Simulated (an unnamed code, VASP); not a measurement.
# Cross-check of TeWS between VASP and the unnamed code

Wanted: the spread between two codes on one cell, functional and k mesh. The cell is taken from a series of runs on this material, whose earlier steps may have relaxed, scaled, displaced or heated it; both programs get it as it stands.

Main program and level: unnamed code; plane waves, with VASP 6.6.1 beside it; PBEsol.

## 1. Set-up

The cell holds 3 atoms: 1 W, 1 S and 1 Te. Its edges and angles: a = 3.316 Å, b = 3.267 Å, c = 30.400 Å, α = 90.0°, β = 90.0°, γ = 120.5°. Vacuum lies along c.

## 2. The unnamed code: zone-centre phonons, PBEsol, pair 1

The unnamed code runs on its PAW soft_1 files.

Second derivatives magnify differences that forces hide, and they need a tight electronic threshold.

input.yaml

```yaml
crystal:
  lattice:
    - [3.3164321266, 0.0, 0.0]
    - [-1.6582160633, 2.8146721821, 0.0]
    - [0.0, 0.0, 30.4]
  atoms:
    - { symbol: W, position: [0.3323027701, 0.6646055402, 0.3325656075] }
    - { symbol: S, position: [0.667299886, 0.3345997719, 0.38157204] }
    - { symbol: Te, position: [0.6670640106, 0.3341280212, 0.269414984] }
  periodic: [true, true, false]
kpoints:
  mp_grid: { grid: [9, 9, 1] }
hamiltonian:
  xc: pbesol
  pseudopotentials: { kind: paw, paw: { folder: soft_1 }, xc_functional: pbe }
scf:
  occupations: { method: fixed }
output:
  eigenvalues: true
phonons:
  method: dfpt
```

Launch:

```console
dft run input.yaml --threads 4 --pin off --max-ram 16384MiB --backend cpu --events-out ev --progress --plain --runs-dir out
```

Numbers of over 12 decimals in the logs are rounded to 6 here.

Output:

```text
zone centre: on kpoints.mp_grid the ground state, and the responses unless they are solved on pairs of k-points, stand on 25 of the mesh's 81 k-points, reduced under 2 symmetry operations, with k and −k counted as one. Each operation leaves every solved displacement unchanged or reverses it
Engine: dft, aarch64-unknown-linux-gnu
Pseudopotentials: kind: paw
Pseudopotential: W, paw, valence charge 14, recommended cutoff 420 eV (normal), soft_1/W.paw
Pseudopotential: S, paw, valence charge 6, recommended cutoff 420 eV (normal), soft_1/S.paw
Pseudopotential: Te, paw, valence charge 16, recommended cutoff 420 eV (normal), soft_1/Te.paw
Functional definition: PBEsol
  exchange = pbesol_x
  correlation = pbesol_c
Crystal: 3 atoms, lattice volume = 283.774 Å³
Basis set: ecut = 420 eV, 5653 PW (Γ), exchange–correlation on 48×48×432 points (8 copies of the dense FFT grid, shifted against one another)
Bands: 22, of which v1, the nominal top of the filled ones, is band 18 counted from 1 (17 counted from 0)
Symmetry: 2 space group operations
k-points: 25 of 81 (time reversal used)
Non-local potential: W, projectors of the file, l = 0: 3, l = 1: 2, l = 2: 2, l = 3: 1
Non-local potential: S, projectors of the file, l = 0: 2, l = 1: 2, l = 2: 1
Non-local potential: Te, projectors of the file, l = 0: 2, l = 1: 2, l = 2: 2, l = 3: 1
PAW form: soft (Blöchl's): semilocal exchange-correlation on the pseudo side does not see the compensation charge
PAW frozen core: W, regenerated for the run's functional, and the local potential with it (the file was generated under x = pbe(κ = 0.804, μ = 0.219515), c = pbe(β = 0.066725))
PAW frozen core: S, regenerated for the run's functional, and the local potential with it (the file was generated under x = pbe(κ = 0.804, μ = 0.219515), c = pbe(β = 0.066725))
PAW frozen core: Te, regenerated for the run's functional, and the local potential with it (the file was generated under x = pbe(κ = 0.804, μ = 0.219515), c = pbe(β = 0.066725))
PAW one-centre angular grid: W, 590 points (default); XC on 64 Gauss nodes
PAW one-centre angular grid: S, 110 points (default); XC on 64 Gauss nodes
PAW one-centre angular grid: Te, 590 points (default); XC on 64 Gauss nodes
Initial density: superposition of atomic densities (neutral atoms: chi_scale 0, normalization atom)
Initial wavefunctions: pseudopotential atomic-orbital guess
Functional: x = pbesol(κ = 0.804, μ = 0.123457), c = pbesol(β = 0.046)
SCF iter   1: F=—  HF=-18045.865934 eV  |F-HF|=—  |Δ(HF+E_count)|=         —  Δρ=1.71e-2  dr2=3.90e0  ethr=3.10e-3  ⟨swp⟩=7.1  Hψ=3347  notcnv=0  defer=43
preconditioner: auto → Resta (q_TF=auto, 1.934 Å⁻¹)  ε∞=2.3  [insulator: Δε(μ)=1.571 eV  Ē_g=8.287 eV  n_scr=18 (ndim 8)  ℏωp=9.4 eV  f_vac=0.750  ε∞_Penn≈2.3  vacuum switching on, ρ_ref=5.0e-3 e/Å³]
SCF iter   2: F=—  HF=-18046.131836 eV  |F-HF|=—  |Δ(HF+E_count)|=   2.66e-1  Δρ=1.71e-2  dr2=1.01e1  ethr=3.10e-3  ⟨swp⟩=7.0  Hψ=1985  notcnv=0  defer=47  recentre
SCF iter   3: F=—  HF=-18045.444503 eV  |F-HF|=—  |Δ(HF+E_count)|=   6.87e-1  Δρ=1.04e-2  dr2=1.02e0  ethr=3.10e-3  ⟨swp⟩=6.2  Hψ=1668  notcnv=0  defer=45
SCF iter   4: F=—  HF=-18045.289439 eV  |F-HF|=—  |Δ(HF+E_count)|=   1.55e-1  Δρ=2.80e-3  dr2=2.05e-2  ethr=2.84e-3  ⟨swp⟩=3.4  Hψ=990  notcnv=0  defer=47
SCF iter   5: F=—  HF=-18045.289213 eV  |F-HF|=—  |Δ(HF+E_count)|=   2.26e-4  Δρ=1.22e-3  dr2=6.62e-3  ethr=5.69e-5  ⟨swp⟩=4.2  Hψ=1470  notcnv=0  defer=50
SCF iter   6: F=—  HF=-18045.288405 eV  |F-HF|=—  |Δ(HF+E_count)|=   8.08e-4  Δρ=3.06e-4  dr2=4.26e-4  ethr=1.84e-5  ⟨swp⟩=4.2  Hψ=1235  notcnv=0  defer=50
SCF iter   7: F=—  HF=-18045.288475 eV  |F-HF|=—  |Δ(HF+E_count)|=   7.01e-5  Δρ=1.28e-4  dr2=4.61e-5  ethr=1.18e-6  ⟨swp⟩=3.0  Hψ=1137  notcnv=0  defer=50
SCF iter   8: F=—  HF=-18045.288501 eV  |F-HF|=—  |Δ(HF+E_count)|=   2.61e-5  Δρ=4.45e-5  dr2=7.52e-6  ethr=1.28e-7  ⟨swp⟩=3.6  Hψ=1229  notcnv=0  defer=49
SCF iter   9: F=—  HF=-18045.288508 eV  |F-HF|=—  |Δ(HF+E_count)|=   6.31e-6  Δρ=9.74e-6  dr2=4.42e-7  ethr=2.09e-8  ⟨swp⟩=3.3  Hψ=1130  notcnv=0  defer=48
SCF iter  10: F=—  HF=-18045.288498 eV  |F-HF|=—  |Δ(HF+E_count)|=   9.62e-6  Δρ=3.07e-6  dr2=5.02e-8  ethr=1.23e-9  ⟨swp⟩=3.2  Hψ=1085  notcnv=0  defer=50
SCF iter  11: F=—  HF=-18045.288498 eV  |F-HF|=—  |Δ(HF+E_count)|=   1.98e-8  Δρ=6.59e-7  dr2=2.63e-9  ethr=1.40e-10  ⟨swp⟩=3.6  Hψ=1151  notcnv=0  defer=50
SCF iter  12: F=—  HF=-18045.288498 eV  |F-HF|=—  |Δ(HF+E_count)|=   2.09e-9  Δρ=6.02e-7  dr2=1.40e-8  ethr=7.30e-12  ⟨swp⟩=3.8  Hψ=1270  notcnv=0  defer=50
SCF iter  13: F=—  HF=-18045.288498 eV  |F-HF|=—  |Δ(HF+E_count)|=  9.71e-10  Δρ=1.53e-7  dr2=5.72e-10  ethr=7.30e-12  ⟨swp⟩=3.0  Hψ=814  notcnv=0  defer=50
SCF iter  14: F=-18045.288498 eV  HF=-18045.288498 eV  |F-HF|=1.09e-11  |Δ(HF+E_count)|=  1.82e-11  Δρ=4.81e-8  dr2=2.08e-11  ethr=1.00e-12  ⟨swp⟩=22.2  Hψ=6155  notcnv=0
SCF 1 converged in 14 iterations: F = -18045.288498 eV  dr2 = 2.08e-11
  greatest PAW one-centre occupation: 0.999 electrons in one spin orbital (limit 2), on the W atom at site 0 (counted from 0), in its partial waves of l = 0
DFPT response loops at Γ: preconditioner auto → none (the input reference at scf.mixing.eps_inf says where Resta's filter doesn't serve); β = 0.50; Broyden in place of MSR1
SCF converged after 14 iterations
Free energy (F): -18045.288498 eV
Harris-Foulkes:  -18045.288498 eV  (|F-HF|=1.09e-11)
Internal energy: -18045.288498 eV  (E = F + TS)
E sigma→0 (E₀):  -18045.288498 eV
Fermi energy:    -5.159757 eV
--- Per-component energies (eV) ---
  E_band       = -1019.482412
  E_kinetic    = 703.453857
  E_local      = -77804.817718  (includes V_loc(G=0)·N_el)
  E_nonlocal   = 81.457625
  E_hartree    = 38494.735520
  E_xc         = -476.483225
  E_vxc        = -417.036861  (∫ρ·V_xc dr)
  E_paw        = -13638.165803  (= ΣΔE_a)
  E_vpaw       = -572.010158  (= ΣTr[D̂ρ^β])
  E_aug_tail   = 0.000231  (compensation charges beyond the density's cutoff)
  E_ewald      = 34593.872397
  E_core_change = 0.658618  (= ΣΔE_core)
  E_smearing   = -0.000000  (= −TS)
  E_closure    = 0.000000  (closes the sum)
  Σ components = -18045.288498   (vs F -18045.288498, Δ=0.00e0)
--- Band table (eV; the first three rows and the last of 25) ---
  k-point 0: bands = [... 14 lower, -7.7895, -5.9467, -5.7646, -5.1598, -2.2479 (-2.2479°), -2.1214 (-2.1214°), -1.3710, -1.1592]
  k-point 1: bands = [... 14 lower, -7.7164, -6.1612, -6.1265, -5.1913, -2.3732 (-2.3732°), -2.1736 (-2.1736°), -1.9999, -1.3261]
  k-point 2: bands = [... 14 lower, -7.8970, -6.9255, -6.2350, -5.6533, -3.3210, -2.5328, -2.1113, -1.1101]
  k-point 24: bands = [... 14 lower, -8.5781, -7.9799, -6.9175, -5.6175, -3.6118, -2.6107, -2.0077, -0.8433]
  ° read free of the cell's end (the report's vacuum.weakly_bound_levels)
--- Phonons (Γ-DFPT): 9 representative perturbations + reference, on 25 of 81 k-points (Σ response iterations 41) ---
  k mesh reduced under 2 symmetry operations, with k and −k counted as one. Each operation leaves every solved displacement unchanged or reverses it
  ASR residual: 6.032e-5 → 0.000e0 eV/Å²; symmetrization residual: 2.238e-5 eV/Å²
  ASR residual per site (eV/Å²): 6.03e-5 4.28e-5 4.56e-5
  Γ frequencies (cm⁻¹): 0.00 0.00 0.00 152.56 153.52 218.18 320.47 324.39 400.86
  non-analytic LO–TO correction: not included (Born effective charges unavailable; polar crystals: no LO–TO splitting at Γ)
```

Elapsed: 43 s, on 4 threads of Arm Neoverse V2, shared host; peak memory 1 GiB.

Reading the cycles: dr2 is the Hartree energy of the density residual (eV), the measure of convergence; HF is the Harris–Foulkes estimate of the energy, which meets the free energy F at convergence.

(Continued in part 2 of 3.)

[Lines on the potential files, build, host, timing and source positions are cut from VASP's logs without a mark.]

[Logs are printed without paths, hosts, clocks, repeated set-up lines and the standing remarks that a program may print on its own settings, such as how far it seeks lower states.]

[Hosts, paths, dates, database ids (printed as entryN), source tags and the programs' standing remarks are cut or masked in the printed files.]

[VASP runs that did not converge can be left out without a line of their own.]
